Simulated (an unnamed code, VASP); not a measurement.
# Cross-check of WSeS between VASP and the unnamed code, part 2 of 2

Wanted: the spread between two codes on one cell, functional and k mesh. The cell is taken from a series of runs on this material, whose earlier steps may have relaxed, scaled, displaced or heated it; both programs get it as it stands.

VASP 6.6.1 and the unnamed code.

So far: The starting structure; VASP: zone-centre phonons, PBEsol, pair 1.

### Step 3. The unnamed code: zone-centre phonons, PBEsol, pair 1

Level of this step: the unnamed code beside VASP: Kohn-Sham DFT, plane waves, PBEsol (unnamed code).

The unnamed code runs on its PAW soft_1 files.

The same cell, functional and mesh now go to the unnamed code, which takes its cutoff from its data sets.

Input file input.yaml:

```yaml
crystal:
  lattice:
    - [3.3352760672, 0.0, 0.0]
    - [-1.6676380336, 2.777340195, 0.0]
    - [0.0, 0.0, 30.4]
  atoms:
    - { symbol: W, position: [0.3315806811, 0.6631613622, 0.3297427123] }
    - { symbol: S, position: [0.6676492549, 0.3352985097, 0.3794013519] }
    - { symbol: Se, position: [0.6674367307, 0.3348734614, 0.2744085673] }
  periodic: [true, true, false]
kpoints:
  mp_grid: { grid: [12, 12, 1] }
hamiltonian:
  xc: pbesol
  pseudopotentials: { kind: paw, paw: { folder: soft_1 }, xc_functional: pbe }
scf:
  occupations: { method: fixed }
output:
  eigenvalues: true
phonons:
  method: dfpt
```

Started as:

```sh
$ dft run input.yaml --threads 4 --pin off --max-ram 16384MiB --backend cpu --events-out ev --progress --plain --runs-dir out
```

Numbers of over 12 decimals in the logs are rounded to 6 here.

The log of the run:

```text
zone centre: on kpoints.mp_grid the ground state, and the responses unless they are solved on pairs of k-points, stand on 43 of the mesh's 144 k-points, reduced under 2 symmetry operations, with k and −k counted as one. Each operation leaves every solved displacement unchanged or reverses it
Engine: dft, aarch64-unknown-linux-gnu
Pseudopotentials: kind: paw
Pseudopotential: W, paw, valence charge 14, recommended cutoff 420 eV (normal), soft_1/W.paw
Pseudopotential: S, paw, valence charge 6, recommended cutoff 420 eV (normal), soft_1/S.paw
Pseudopotential: Se, paw, valence charge 16, recommended cutoff 420 eV (normal), soft_1/Se.paw
Functional definition: PBEsol
  exchange = pbesol_x
  correlation = pbesol_c
Crystal: 3 atoms, lattice volume = 281.601 Å³
Basis set: ecut = 420 eV, 5605 PW (Γ), exchange–correlation on 48×48×432 points (8 copies of the dense FFT grid, shifted against one another)
Bands: 22, of which v1, the nominal top of the filled ones, is band 18 counted from 1 (17 counted from 0)
Symmetry: 2 space group operations
k-points: 43 of 144 (time reversal used)
Non-local potential: W, projectors of the file, l = 0: 3, l = 1: 2, l = 2: 2, l = 3: 1
Non-local potential: S, projectors of the file, l = 0: 2, l = 1: 2, l = 2: 1
Non-local potential: Se, projectors of the file, l = 0: 2, l = 1: 2, l = 2: 3, l = 3: 1
PAW form: soft (Blöchl's): semilocal exchange-correlation on the pseudo side does not see the compensation charge
PAW frozen core: W, regenerated for the run's functional, and the local potential with it (the file was generated under x = pbe(κ = 0.804, μ = 0.219515), c = pbe(β = 0.066725))
PAW frozen core: S, regenerated for the run's functional, and the local potential with it (the file was generated under x = pbe(κ = 0.804, μ = 0.219515), c = pbe(β = 0.066725))
PAW frozen core: Se, regenerated for the run's functional, and the local potential with it (the file was generated under x = pbe(κ = 0.804, μ = 0.219515), c = pbe(β = 0.066725))
PAW one-centre angular grid: W, 590 points (default); XC on 64 Gauss nodes
PAW one-centre angular grid: S, 110 points (default); XC on 64 Gauss nodes
PAW one-centre angular grid: Se, 590 points (default); XC on 64 Gauss nodes
Initial density: superposition of atomic densities (neutral atoms: chi_scale 0, normalization atom)
Initial wavefunctions: pseudopotential atomic-orbital guess
Functional: x = pbesol(κ = 0.804, μ = 0.123457), c = pbesol(β = 0.046)
SCF iter   1: F=—  HF=-16569.217355 eV  |F-HF|=—  |Δ(HF+E_count)|=         —  Δρ=1.80e-2  dr2=1.37e0  ethr=3.10e-3  ⟨swp⟩=7.6  Hψ=5502  notcnv=0  defer=77
preconditioner: auto → Resta (q_TF=auto, 1.936 Å⁻¹)  ε∞=2.2  [insulator: Δε(μ)=1.351 eV  Ē_g=8.706 eV  n_scr=18 (ndim 8)  ℏωp=9.4 eV  f_vac=0.765  ε∞_Penn≈2.2  vacuum switching on, ρ_ref=5.5e-3 e/Å³]
SCF iter   2: F=—  HF=-16568.931642 eV  |F-HF|=—  |Δ(HF+E_count)|=   2.86e-1  Δρ=9.05e-3  dr2=8.85e-1  ethr=3.10e-3  ⟨swp⟩=4.3  Hψ=2073  notcnv=0  defer=83
SCF iter   3: F=—  HF=-16568.934035 eV  |F-HF|=—  |Δ(HF+E_count)|=   2.39e-3  Δρ=6.72e-3  dr2=1.09e0  ethr=2.46e-3  ⟨swp⟩=4.3  Hψ=1706  notcnv=0  defer=74
SCF iter   4: F=—  HF=-16568.827048 eV  |F-HF|=—  |Δ(HF+E_count)|=   1.07e-1  Δρ=2.37e-3  dr2=1.44e-2  ethr=2.46e-3  ⟨swp⟩=3.4  Hψ=1543  notcnv=0  defer=81
SCF iter   5: F=—  HF=-16568.831520 eV  |F-HF|=—  |Δ(HF+E_count)|=   4.47e-3  Δρ=1.46e-3  dr2=6.34e-3  ethr=4.01e-5  ⟨swp⟩=4.3  Hψ=2303  notcnv=0  defer=86
SCF iter   6: F=—  HF=-16568.830466 eV  |F-HF|=—  |Δ(HF+E_count)|=   1.05e-3  Δρ=3.73e-4  dr2=4.76e-4  ethr=1.76e-5  ⟨swp⟩=3.7  Hψ=2075  notcnv=0  defer=86
SCF iter   7: F=—  HF=-16568.830517 eV  |F-HF|=—  |Δ(HF+E_count)|=   5.14e-5  Δρ=1.19e-4  dr2=5.00e-5  ethr=1.32e-6  ⟨swp⟩=2.5  Hψ=1648  notcnv=0  defer=86
SCF iter   8: F=—  HF=-16568.830539 eV  |F-HF|=—  |Δ(HF+E_count)|=   2.21e-5  Δρ=2.57e-5  dr2=1.70e-6  ethr=1.39e-7  ⟨swp⟩=3.6  Hψ=1948  notcnv=0  defer=85
SCF iter   9: F=—  HF=-16568.830533 eV  |F-HF|=—  |Δ(HF+E_count)|=   5.92e-6  Δρ=8.97e-6  dr2=2.64e-7  ethr=4.72e-9  ⟨swp⟩=3.3  Hψ=2141  notcnv=0  defer=83
SCF iter  10: F=—  HF=-16568.830533 eV  |F-HF|=—  |Δ(HF+E_count)|=   1.18e-8  Δρ=2.10e-6  dr2=2.28e-8  ethr=7.33e-10  ⟨swp⟩=3.1  Hψ=1981  notcnv=0  defer=82
SCF iter  11: F=—  HF=-16568.830533 eV  |F-HF|=—  |Δ(HF+E_count)|=   4.92e-9  Δρ=4.90e-7  dr2=8.43e-10  ethr=6.34e-11  ⟨swp⟩=3.7  Hψ=2161  notcnv=0  defer=82
SCF iter  12: F=—  HF=-16568.830533 eV  |F-HF|=—  |Δ(HF+E_count)|=   4.16e-9  Δρ=3.09e-7  dr2=2.83e-9  ethr=2.34e-12  ⟨swp⟩=4.7  Hψ=2394  notcnv=0  defer=82
SCF iter  13: F=—  HF=-16568.830533 eV  |F-HF|=—  |Δ(HF+E_count)|=  9.09e-10  Δρ=9.03e-8  dr2=1.70e-10  ethr=2.34e-12  ⟨swp⟩=2.5  Hψ=1232  notcnv=0  defer=82
SCF iter  14: F=-16568.830533 eV  HF=-16568.830533 eV  |F-HF|=8.00e-11  |Δ(HF+E_count)|=  7.28e-12  Δρ=5.75e-8  dr2=2.47e-11  ethr=1.00e-12  ⟨swp⟩=20.6  Hψ=9242  notcnv=0
SCF 1 converged in 14 iterations: F = -16568.830533 eV  dr2 = 2.47e-11
  greatest PAW one-centre occupation: 1.000 electrons in one spin orbital (limit 2), on the Se atom at site 2 (counted from 0), in its partial waves of l = 2
DFPT response loops at Γ: preconditioner auto → none (the input reference at scf.mixing.eps_inf says where Resta's filter doesn't serve); β = 0.50; Broyden in place of MSR1
SCF converged after 14 iterations
Free energy (F): -16568.830533 eV
Harris-Foulkes:  -16568.830533 eV  (|F-HF|=8.00e-11)
Internal energy: -16568.830533 eV  (E = F + TS)
E sigma→0 (E₀):  -16568.830533 eV
Fermi energy:    -5.444157 eV
--- Per-component energies (eV) ---
  E_band       = -1145.865484
  E_kinetic    = 638.174016
  E_local      = -81049.446528  (includes V_loc(G=0)·N_el)
  E_nonlocal   = -340.640736
  E_hartree    = 40186.432211
  E_xc         = -438.450455
  E_vxc        = -403.999653  (∫ρ·V_xc dr)
  E_paw        = -11129.544019  (= ΣΔE_a)
  E_vpaw       = -362.817229  (= ΣTr[D̂ρ^β])
  E_aug_tail   = -0.000218  (compensation charges beyond the density's cutoff)
  E_ewald      = 35563.352938
  E_core_change = 1.292259  (= ΣΔE_core)
  E_smearing   = -0.000000  (= −TS)
  E_closure    = -0.000000  (closes the sum)
  Σ components = -16568.830533   (vs F -16568.830533, Δ=0.00e0)
--- Band table (eV; the first three rows and the last of 43) ---
  k-point 0: bands = [... 14 lower, -7.5890, -7.0602, -6.7705, -5.4442, -2.7309, -2.5357, -2.5268, -2.1632]
  k-point 1: bands = [... 14 lower, -7.7900, -7.2285, -6.7303, -5.4905, -2.7413, -2.6952, -2.5183, -2.4886]
  k-point 2: bands = [... 14 lower, -8.2903, -7.5390, -6.8070, -5.7278, -3.1612, -2.9683, -2.7518, -2.0179]
  k-point 42: bands = [... 14 lower, -8.8616, -8.8387, -7.3672, -5.9583, -3.3933, -2.8381, -2.1344, -0.7139]
--- Phonons (Γ-DFPT): 9 representative perturbations + reference, on 43 of 144 k-points (Σ response iterations 38) ---
  k mesh reduced under 2 symmetry operations, with k and −k counted as one. Each operation leaves every solved displacement unchanged or reverses it
  ASR residual: 1.634e-4 → 0.000e0 eV/Å²; symmetrization residual: 8.510e-6 eV/Å²
  ASR residual per site (eV/Å²): 1.63e-4 7.22e-5 3.83e-5
  Γ frequencies (cm⁻¹): 0.00 0.00 0.00 197.69 201.49 278.39 318.96 327.01 411.02
  non-analytic LO–TO correction: not included (Born effective charges unavailable; polar crystals: no LO–TO splitting at Γ)
```

It took 88 s on 4 threads of Arm Neoverse V1, shared host; peak memory 1.3 GiB.

### Step 4. Differences

Known differences besides the potentials themselves: fixed occupations in the unnamed code, narrow Gaussian smearing in VASP; the unnamed code cuts the interaction across the vacuum, VASP repeats the sheet with a dipole correction (LDIPOL); the data sets hold 36 valence electrons in the unnamed code (on its PAW soft_1 files) and 18 in VASP; the cutoff is 420 eV in the unnamed code and 600 eV in VASP; the unnamed code makes its cores anew for this functional, VASP keeps those of its PBE data sets. Total energies have different zeros and are not compared.

The two programs side by side:

| quantity | unnamed code | VASP | difference |
| --- | --- | --- | --- |
| frequency 1 of the sorted lists (cm⁻¹) | 0.0 | -26.4 | +26.4 |

That frequency is where the two lists differ most. Here are all the zone-centre modes by rising frequency (cm⁻¹; imaginary ones negative). Three are rigid translations and should lie at zero:

```csv
program,modes
unnamed code,"0.0, 0.0, 0.0, 197.7, 201.5, 278.4, 319.0, 327.0, 411.0"
VASP,"-26.4, 0.0, 0.0, 198.5, 202.3, 282.3, 320.5, 328.8, 430.8"
```

Not compared: the zone-centre modes one by one (VASP has an acoustic mode far from zero). Where the cell holds vacuum, a pressure given here is an average over it and none of the material.

### Step 5. VASP: zone-centre phonons, PBEsol, pair 2

Second derivatives magnify differences that forces hide, and they need a tight electronic threshold.

Input file INCAR:

```
SYSTEM = WSeS
PREC = Accurate
ENCUT = 600
EDIFF = 1E-08
NELM = 120
ISMEAR = 0
SIGMA = 0.01
LREAL = .FALSE.
ALGO = Normal
GGA = PS
NBANDS = 15
LASPH = .TRUE.
LORBIT = 11
LWAVE = .FALSE.
LCHARG = .FALSE.
ISIF = 2
LDIPOL = .TRUE.
IDIPOL = 3
DIPOL = 0.5 0.5 0.328
LVHAR = .TRUE.
IBRION = 8
GGA_COMPAT = .FALSE.
EFERMI = MIDGAP
NELMDL = -8
KPAR = 2
```

Input file POSCAR:

```
WSeS
1.0
    3.2069962185      0.0000000000      0.0000000000
   -1.6034981092      2.8884338030      0.0000000000
    0.0000000000      0.0000000000     30.4000000000
W S Se
1 1 1
Direct
    0.3348532924      0.6697065847      0.3297432171
    0.6657844190      0.3315688379      0.3794023621
    0.6660289554      0.3320579106      0.2744070523
```

Input file KPOINTS:

```
Automatic mesh
0
Gamma
12 12 1
0 0 0
```

The projector-augmented-wave data sets are W, S and Se (PBE family, release 64).

Started as:

```sh
$ mpirun -np 2 vasp_std
```

The log of the run:

```text
[banner, memory and clock lines left out]
running    2 mpi-ranks, on    1 nodes
[...]
[... a notice as in an earlier step ...]

 LDA part: xc-table for (Slater+PW92), standard interpolation
 POSCAR, INCAR and KPOINTS ok, starting setup
[...]
entering main loop
       N       E                     dE             d eps       ncg     rms          rms(c)
DAV:   1     0.141740177841E+03    0.14174E+03   -0.59767E+03  1290   0.936E+02
DAV:   2    -0.627409512665E+01   -0.14801E+03   -0.13771E+03  2206   0.160E+02
DAV:   3    -0.250673471652E+02   -0.18793E+02   -0.18650E+02  1857   0.727E+01
DAV:   4    -0.254692846806E+02   -0.40194E+00   -0.39981E+00  1700   0.134E+01
[...]
DAV:  30    -0.242162023480E+02   -0.33428E-07    0.41988E-10  1429   0.817E-05    0.555E-05
DAV:  31    -0.242162023588E+02   -0.10815E-07    0.64293E-10  1464   0.278E-05    0.248E-05
DAV:  32    -0.242162023665E+02   -0.77208E-08    0.65561E-10  1261   0.195E-05
   1 F= -.24216202E+02 E0= -.24216202E+02  d E =0.000000E+00
[...]
RMM:   9    -0.707687768515E-01    0.33093E-06   -0.79962E-10  2400   0.125E-04    0.227E-05
RMM:  10    -0.707685276901E-01    0.24916E-06   -0.22213E-09  2208   0.673E-05    0.567E-06
RMM:  11    -0.707685292444E-01   -0.15543E-08   -0.91202E-09  2413   0.472E-05    0.262E-06
 first order change of Fermi-energy  -0.51117E-01
 force on displaced ion       3 direction 2 :  -0.000  -8.774  -0.558
 Linear response progress:
  Degree of freedom:   9/  9
       N       E                     dE             d eps       ncg     rms          rms(c)
RMM:   1    -0.143721237917E+00   -0.14372E+00    0.77228E-02  3653   0.196E+00
RMM:   2    -0.125932310740E+00    0.17789E-01   -0.11066E-02  2245   0.677E-01    0.313E-01
RMM:   3    -0.121632722274E+00    0.42996E-02   -0.12996E-02  2282   0.400E-01    0.222E-01
RMM:   4    -0.120913454812E+00    0.71927E-03   -0.76136E-04  2126   0.137E-01    0.151E-01
[...]
RMM:  25    -0.121475009867E+00   -0.16456E-07    0.41488E-09  2093   0.469E-05    0.535E-07
RMM:  26    -0.121475022142E+00   -0.12275E-07    0.57247E-09  2056   0.469E-05    0.194E-07
RMM:  27    -0.121475028870E+00   -0.67271E-08    0.57650E-09  2070   0.469E-05    0.121E-07
 first order change of Fermi-energy  -0.10744E+01
 force on displaced ion       3 direction 3 :  -0.000  -0.559 -18.321
 Linear response finished
```

OUTCAR, selected parts (step 5):

```text
  Total       -0.6923969     -2.9934423     -0.0901225     -0.0000000      0.0007261      0.0000000
  in kB       -3.9394105    -17.0312694     -0.5127544     -0.0000000      0.0041314      0.0000000
  external PRESSURE =      -7.1611448 kB  Pullay stress =       0.0000000 kB

 POSITION                                       TOTAL-FORCE (eV/Angst)
 -----------------------------------------------------------------------------------
      0.00000      1.93440     10.02419         0.000000      0.001786      0.011057
      1.60350      0.95771     11.53383        -0.000000     -0.000717     -0.032163
      1.60350      0.95913      8.34197        -0.000000     -0.001069      0.021106
 -----------------------------------------------------------------------------------
    total drift:                               -0.000000     -0.000104     -0.000126

[... 1 part as in an earlier step ...]

[... 1 further part left out ...]
```

### Step 6. The unnamed code: zone-centre phonons, PBEsol, pair 2

The same cell, functional and mesh now go to the unnamed code, which takes its cutoff from its data sets.

The cell is taken from a series of runs on this material, whose earlier steps may have relaxed, scaled, displaced or heated it; both programs get it as it stands.

input.yaml, the sections that differ from step 3:

```yaml
crystal:
  lattice:
    - [3.2069962185, 0.0, 0.0]
    - [-1.6034981092, 2.888433803, 0.0]
    - [0.0, 0.0, 30.4]
  atoms:
    - { symbol: W, position: [0.3348532924, 0.6697065847, 0.3297432171] }
    - { symbol: S, position: [0.665784419, 0.3315688379, 0.3794023621] }
    - { symbol: Se, position: [0.6660289553, 0.3320579106, 0.2744070523] }
  periodic: [true, true, false]
# kpoints, hamiltonian, scf, output, phonons: as in step 3
```

Started as:

```sh
$ dft run input.yaml --threads 4 --pin off --max-ram 16384MiB --backend cpu --events-out ev --progress --plain --runs-dir out
```

The log of the run:

```text
[...]
Crystal: 3 atoms, lattice volume = 281.601 Å³
Basis set: ecut = 420 eV, 5601 PW (Γ), exchange–correlation on 48×48×432 points (8 copies of the dense FFT grid, shifted against one another)
Bands: 22, of which v1, the nominal top of the filled ones, is band 18 counted from 1 (17 counted from 0)
Symmetry: 2 space group operations
k-points: 43 of 144 (time reversal used)
[...]
k-point 2: bands = [... 14 lower, -7.9159, -7.1236, -6.9505, -5.8428, -3.3692, -2.7857, -2.5550, -1.8773]
  k-point 42: bands = [... 14 lower, -8.9841, -8.6632, -7.2604, -6.1755, -3.2921, -2.3713, -2.2379, -0.7347]
[...]
ASR residual: 5.327e-5 → 0.000e0 eV/Å²; symmetrization residual: 5.802e-6 eV/Å²
  ASR residual per site (eV/Å²): 1.81e-5 5.33e-5 1.42e-5
  Γ frequencies (cm⁻¹): 0.00 0.00 0.00 197.14 202.00 278.37 318.36 327.67 410.93
[...]
[key lines of the parts left out:]
SCF converged after 13 iterations
Free energy (F): -16568.829457 eV
Fermi energy:    -5.445903 eV
```

Wall time 92 s (4 threads of Arm Neoverse V1, shared host); peak memory 1.3 GiB.

### Step 7. Differences

What differs besides the data sets and the points named for the pairs above, as far as they apply: the data sets hold 36 valence electrons in the unnamed code (on its PAW soft_1 files) and 18 in VASP. Total energies have different zeros and are not compared.

Both answers:

| quantity | unnamed code | VASP | difference |
| --- | --- | --- | --- |
| frequency 1 of the sorted lists (cm⁻¹) | 0.0 | -26.5 | +26.5 |

That frequency is where the two lists differ most. Here are all the zone-centre modes by rising frequency (cm⁻¹; imaginary ones negative). Three are rigid translations and should lie at zero:

```csv
program,modes
unnamed code,"0.0, 0.0, 0.0, 197.1, 202.0, 278.4, 318.4, 327.7, 410.9"
VASP,"-26.5, 0.0, 0.0, 197.9, 202.7, 282.3, 320.1, 329.3, 430.8"
```

Not compared: the zone-centre modes one by one (VASP has an acoustic mode far from zero). Where the cell holds vacuum, a pressure given here is an average over it and none of the material.

### Step 8. Outcome

| Item | Value |
| --- | --- |
| difference in frequency 1 of the sorted lists (zone-centre phonons, PBEsol, pair 1) | 26 cm⁻¹ |
| difference in frequency 1 of the sorted lists (zone-centre phonons, PBEsol, pair 2) | 26 cm⁻¹ |

What this shows: The difference in frequency 1 of the sorted lists is 26 cm⁻¹ (zone-centre phonons, PBEsol, pair 1). The data sets hold unlike numbers of valence electrons (36 in the unnamed code and 18 in VASP), so part of the differences may come from the potentials. What causes the difference of the zone-centre phonons, PBEsol, pair 1 pair stays open here. What causes the difference of the zone-centre phonons, PBEsol, pair 2 pair stays open here. 1 further pair of this series is not shown here. Such differences can come from data sets, numerical settings and the points named under the comparisons, not from the functional's error against experiment.

### Rerun: the dipole correction in a response run

The input of VASP's phonon run in step 5 combines linear response (IBRION = 8) with the dipole correction (LDIPOL). VASP doesn't warn of that, but in this version the combination can spoil the modes that move atoms along the normal. The modes show it: a free slab can be moved in any direction at no cost, so three of them must be zero, yet only two lie within 10 cm⁻¹ of zero.

The rerun leaves the dipole correction out. Changes to INCAR:

```diff
-LDIPOL = .TRUE.
-IDIPOL = 3
-DIPOL = 0.5 0.5 0.328
-LVHAR = .TRUE.
-KPAR = 2
+KPAR = 8
```

KPAR shares the k points among the ranks. The runs of the test:

| run | LDIPOL |
| --- | --- |
| first run | on |
| rerun | off |
| finite displacements | on |

The modes in cm⁻¹, with imaginary ones negative and each column sorted, so that a row need not be the same vibration throughout:

| no. | first run | rerun | finite displacements | unnamed code, unchanged |
| --- | --- | --- | --- | --- |
| 1 | -26.5 | 0.0 | 0.0 | 0.0 |
| 2 | 0.0 | 0.0 | 0.0 | 0.0 |
| 3 | 0.0 | 0.0 | 0.0 | 0.0 |
| 4 | 197.9 | 197.9 | 197.9 | 197.1 |
| 5 | 202.7 | 202.7 | 202.7 | 202.0 |
| 6 | 282.3 | 280.3 | 280.2 | 278.4 |
| 7 | 320.1 | 319.9 | 319.9 | 318.4 |
| 8 | 329.3 | 329.4 | 329.3 | 327.7 |
| 9 | 430.8 | 413.6 | 413.6 | 410.9 |

Finite displacements (IBRION = 6) are an independent check, and do work with the dipole correction. Row by row, the rerun and that check differ by at most 0.1 cm⁻¹. The first run was on 2 MPI ranks of Intel Xeon 6975P-C (Granite Rapids), shared host. The new runs used another build of VASP 6.6.1, on 8 MPI ranks of AMD EPYC (Zen 4) in a virtual machine, shared host.

Other runs of this study shared this setting, and were rerun too (modes are numbered from the lowest):

| run | quantity | first | rerun |
| --- | --- | --- | --- |
| PBEsol phonon run, first cell vector 3.335 Å | mode 1 (cm⁻¹) | -26.4 | 0.0 |
|  | mode 9 (cm⁻¹) | 430.8 | 413.7 |

Row by row, the first run and the rerun differ most at no. 1 (-26.5 against 0.0 cm⁻¹) and no. 9 (430.8 against 413.6 cm⁻¹). Row by row, the rerun and the unnamed code differ by at most 2.7 cm⁻¹. These values supersede the first ones. Other numbers and conclusions above still rest on the first settings, and may be off too.

[Lines on the potential files, build, host, timing and source positions are cut from VASP's logs without a mark.]

[Logs are printed without paths, hosts, clocks, repeated set-up lines and the standing remarks that a program may print on its own settings, such as how far it seeks lower states.]

[Hosts, paths, dates, database ids (printed as entryN), source tags and the programs' standing remarks are cut or masked in the printed files.]

[VASP runs that did not converge can be left out without a line of their own.]
